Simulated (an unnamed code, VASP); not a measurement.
# SiTe2: VASP beside the unnamed code

One calculation is typed for both programs; each brings its own data sets. How far apart do they land? The cell is taken from a series of runs on this material, whose earlier steps may have relaxed, scaled, displaced or heated it; both programs get it as it stands.

Program: the unnamed code. Level of theory: plane waves, with VASP 6.6.1 beside it; PBE. Results are calculated unless marked as measured.

## 1. Set-up

The cell holds 3 atoms: 1 Si and 2 Te. Cell: a = 3.757 Å, b = 3.624 Å, c = 31.000 Å, α = 90.0°, β = 90.0°, γ = 121.2°. Vacuum lies along c.

## 2. The unnamed code: zone-centre phonons, PBE

The unnamed code runs on its PAW soft_1 files.

Second derivatives magnify differences that forces hide, and they need a tight electronic threshold.

The input, input.yaml:

```yaml
crystal:
  lattice:
    - [3.756943302, 0.0, 0.0]
    - [-1.878471651, 3.0986746096, 0.0]
    - [0.0, 0.0, 31.0]
  atoms:
    - { symbol: Si, position: [0.3297104574, 0.6594209148, 0.3225806452] }
    - { symbol: Te, position: [0.6684781047, 0.3369562093, 0.3831298234] }
    - { symbol: Te, position: [0.6684781047, 0.3369562093, 0.262031467] }
  periodic: [true, true, false]
kpoints:
  mp_grid: { grid: [15, 15, 1] }
hamiltonian:
  xc: pbe
  pseudopotentials: { kind: paw, paw: { folder: soft_1 } }
scf:
  occupations: { method: methfessel_paxton, width: 0.2 }
output:
  eigenvalues: true
phonons:
  method: dfpt
```

Launch:

```console
$ dft run input.yaml --threads 4 --pin off --max-ram 16384MiB --backend cpu --events-out ev --progress --plain --runs-dir out
```

Numbers of over 12 decimals in the logs are rounded to 6 here.

The program printed:

```text
Warning: crystal.symmetry: narrowed to the stabiliser of the run's FFT grids — unitary ops 4 → 2. A phonons.method: dfpt run fills in the rows of the dynamical matrix that it does not solve by its symmetry operations, which is exact only for operations that map its FFT grids onto themselves: filled in by any other, the frequencies could depend on the order in which like atoms are typed, or, by more than the grids' own error, on where the crystal sits among the grids' points. Excluded: 2 operations. The run can therefore solve more perturbations, solve them on more k-points, or both, and cost more. [rest of the remark cut]
Engine: dft, aarch64-unknown-linux-gnu
Pseudopotentials: kind: paw
Pseudopotential: Si, paw, valence charge 4, recommended cutoff 420 eV (normal), soft_1/Si.paw
Pseudopotential: Te, paw, valence charge 16, recommended cutoff 420 eV (normal), soft_1/Te.paw
Functional definition: PBE
  parameter kappa = 0.804
  parameter beta = 0.066725
  exchange = pbe_x(kappa = kappa, mu = beta*pi^2/3)
  correlation = pbe_c(beta = beta)
Crystal: 3 atoms, lattice volume = 360.888 Å³
Basis set: ecut = 420 eV, 6991 PW (Γ), exchange–correlation on 54×54×432 points (8 copies of the dense FFT grid, shifted against one another)
Bands: 22, of which v1, the nominal top of the filled ones, is band 18 counted from 1 (17 counted from 0)
Symmetry: 4 space group operations
k-points: 64 of 225 (irreducible under 2 space group operations, time reversal used)
Non-local potential: Si, projectors of the file, l = 0: 2, l = 1: 2, l = 2: 1
Non-local potential: Te, projectors of the file, l = 0: 2, l = 1: 2, l = 2: 2, l = 3: 1
PAW form: soft (Blöchl's): semilocal exchange-correlation on the pseudo side does not see the compensation charge
PAW one-centre angular grid: Si, 110 points (default); XC on 64 Gauss nodes
PAW one-centre angular grid: Te, 590 points (default); XC on 64 Gauss nodes
Initial density: superposition of atomic densities (neutral atoms: chi_scale 0, normalization atom)
Initial wavefunctions: pseudopotential atomic-orbital guess
Functional: x = pbe(κ = 0.804, μ = 0.219515), c = pbe(β = 0.066725)
iter 1 solved again at ethr=1.28e-3 eV; its pass at ethr=3.10e-3 eV (dr2=4.61e-1 eV) is discarded
SCF iter   1: F=—  HF=-14595.074679 eV  |F-HF|=—  |Δ(HF+E_count)|=         —  Δρ=8.29e-3  dr2=4.76e-1  ethr=1.28e-3  ⟨swp⟩=1.7  Hψ=13055  notcnv=0
preconditioner: auto → LDOS  [metal: Δε(μ)=0.042 eV  Ē_g=7.802 eV  σ=0.200 eV  W_gap=0.17  n_scr=18 (ndim 8)  ℏωp=7.8 eV  f_vac=0.734  D(μ)=1.71/eV (n_scr^D=8)  β→1.0]
SCF iter   2: F=—  HF=-14595.012316 eV  |F-HF|=—  |Δ(HF+E_count)|=   6.24e-2  S|Δr|=    0.00e0  Δρ=2.59e-3  dr2=8.89e-2  ethr=1.28e-3  ⟨swp⟩=3.5  Hψ=2870  notcnv=0  defer=1
SCF iter   3: F=—  HF=-14595.001249 eV  |F-HF|=—  |Δ(HF+E_count)|=   1.11e-2  S|Δr|=    0.00e0  Δρ=1.16e-3  dr2=1.20e-2  ethr=2.47e-4  ⟨swp⟩=3.8  Hψ=3640  notcnv=0  defer=5
SCF iter   4: F=—  HF=-14594.998792 eV  |F-HF|=—  |Δ(HF+E_count)|=   2.46e-3  S|Δr|=    0.00e0  Δρ=1.61e-4  dr2=2.61e-4  ethr=3.33e-5  ⟨swp⟩=3.7  Hψ=3223  notcnv=0  defer=6
SCF iter   5: F=—  HF=-14594.998785 eV  |F-HF|=—  |Δ(HF+E_count)|=   6.90e-6  S|Δr|=    0.00e0  Δρ=4.52e-5  dr2=1.68e-5  ethr=7.25e-7  ⟨swp⟩=3.6  Hψ=2944  notcnv=0  defer=6
SCF iter   6: F=—  HF=-14594.998785 eV  |F-HF|=—  |Δ(HF+E_count)|=   2.07e-7  S|Δr|=    0.00e0  Δρ=8.65e-6  dr2=3.29e-7  ethr=4.68e-8  ⟨swp⟩=3.7  Hψ=3296  notcnv=0  defer=6
SCF iter   7: F=—  HF=-14594.998831 eV  |F-HF|=—  |Δ(HF+E_count)|=   4.65e-5  S|Δr|=    0.00e0  Δρ=2.50e-6  dr2=2.36e-8  ethr=9.14e-10  ⟨swp⟩=3.0  Hψ=2975  notcnv=0  defer=6
SCF iter   8: F=—  HF=-14594.998831 eV  |F-HF|=—  |Δ(HF+E_count)|=   5.04e-8  S|Δr|=    0.00e0  Δρ=9.50e-7  dr2=3.36e-9  ethr=6.57e-11  ⟨swp⟩=3.1  Hψ=3064  notcnv=0  defer=6
SCF iter   9: F=—  HF=-14594.998831 eV  |F-HF|=—  |Δ(HF+E_count)|=   2.92e-9  S|Δr|=    0.00e0  Δρ=2.43e-7  dr2=1.94e-10  ethr=9.32e-12  ⟨swp⟩=3.1  Hψ=3010  notcnv=0  defer=6
SCF iter  10: F=—  HF=-14594.998832 eV  |F-HF|=—  |Δ(HF+E_count)|=   1.38e-9  S|Δr|=    0.00e0  Δρ=5.92e-8  dr2=1.46e-11  ethr=1.00e-12  ⟨swp⟩=3.6  Hψ=3319  notcnv=0  defer=6
SCF iter  11: F=-14594.998832 eV  HF=-14594.998832 eV  |F-HF|=2.73e-11  |Δ(HF+E_count)|=  1.49e-10  S|Δr|=    0.00e0  Δρ=1.19e-8  dr2=5.87e-13  ethr=1.00e-12  ⟨swp⟩=14.8  Hψ=10730  notcnv=0
SCF 1 converged in 11 iterations: F = -14594.998832 eV  dr2 = 5.87e-13
  greatest PAW one-centre occupation: 0.998 electrons in one spin orbital (limit 2), on the Te atom at site 2 (counted from 0), in its partial waves of l = 2
DFPT response loops at Γ: preconditioner auto → none (partly filled bands, converged f_vac=0.737); β = 0.50; Broyden in place of MSR1
SCF converged after 11 iterations
Stability not checked: this state was not tested for a lower state beside it, because cold or Methfessel-Paxton smearing, or corrected tetrahedra, fill the levels in a way that the test cannot read (fill_not_monotonic; see scf.lower_state_search)
Free energy (F): -14594.998832 eV
Harris-Foulkes:  -14594.998832 eV  (|F-HF|=2.73e-11)
Internal energy: -14595.004616 eV  (E = F + TS)
E sigma→0 (E₀):  -14595.000278 eV
Entropy (-TS):   0.005784 eV (1.928 meV/atom)
Fermi energy:    -5.055798 eV
--- Per-component energies (eV) ---
  E_band       = -993.959890
  E_kinetic    = 381.477168
  E_local      = -60055.262440  (includes V_loc(G=0)·N_el)
  E_nonlocal   = 152.185558
  E_hartree    = 29783.144540
  E_xc         = -300.166701
  E_vxc        = -249.805574  (∫ρ·V_xc dr)
  E_paw        = -9850.946050  (= ΣΔE_a)
  E_vpaw       = -788.843934  (= ΣTr[D̂ρ^β])
  E_aug_tail   = 0.000217  (compensation charges beyond the density's cutoff)
  E_ewald      = 25294.563091
  E_smearing   = 0.005784  (= −TS)
  E_closure    = 0.000000  (closes the sum)
  Σ components = -14594.998832   (vs F -14594.998832, Δ=0.00e0)
--- Band table (eV; the first three rows and the last of 64) ---
  k-point 0: bands = [... 14 lower, -5.0041, -4.5804, -3.9110, -3.7698, -3.4238, -1.8674 (-1.8674°), -1.5648, -1.0082]
  k-point 1: bands = [... 14 lower, -5.2920, -5.1692, -3.9009, -3.8823, -3.5566, -1.7780 (-1.7780°), -1.7126, -0.8378]
  k-point 2: bands = [... 14 lower, -6.4048, -5.5561, -4.9058, -4.1718, -3.4821, -2.0879, -1.3996, -0.6155]
  k-point 63: bands = [... 14 lower, -8.8111, -8.3329, -6.7374, -5.8223, -4.7444, -2.7046, -0.7982, -0.6377]
  ° read free of the cell's end (the report's vacuum.weakly_bound_levels)
--- Phonons (Γ-DFPT): 9 representative perturbations + reference, on 64 of 225 k-points (Σ response iterations 33) ---
  ASR residual: 2.128e-5 → 0.000e0 eV/Å²; symmetrization residual: 7.072e-6 eV/Å²
  The last average, over the group as it would stand without the narrowing to the FFT grids, took up to 3.449e-6 eV/Å² of the zone centre's force constants
  ASR residual per site (eV/Å²): 2.13e-5 1.55e-5 9.42e-6
  Γ frequencies (cm⁻¹): 0.00 0.00 0.00 39.46 39.81 112.82 113.01 152.77 154.31
  non-analytic LO–TO correction: not included (Born effective charges unavailable; polar crystals: no LO–TO splitting at Γ)
```

Elapsed: 2.1 min, on 4 threads of Arm Neoverse V2, shared host; peak memory 1.9 GiB.

In the SCF lines HF is the Harris–Foulkes energy and dr2 the Hartree energy of the density residual, in eV; the loop may stop once dr2 is under the threshold and the program's other checks hold. Hψ counts applications of the Hamiltonian.

(Part 1 of 2 ends here.)

[Lines on the potential files, build, host, timing and source positions are cut from VASP's logs without a mark.]

[Logs are printed without paths, hosts, clocks, repeated set-up lines and the standing remarks that a program may print on its own settings, such as how far it seeks lower states.]

[Hosts, paths, dates, database ids (printed as entryN), source tags and the programs' standing remarks are cut or masked in the printed files.]

[VASP runs that did not converge can be left out without a line of their own.]
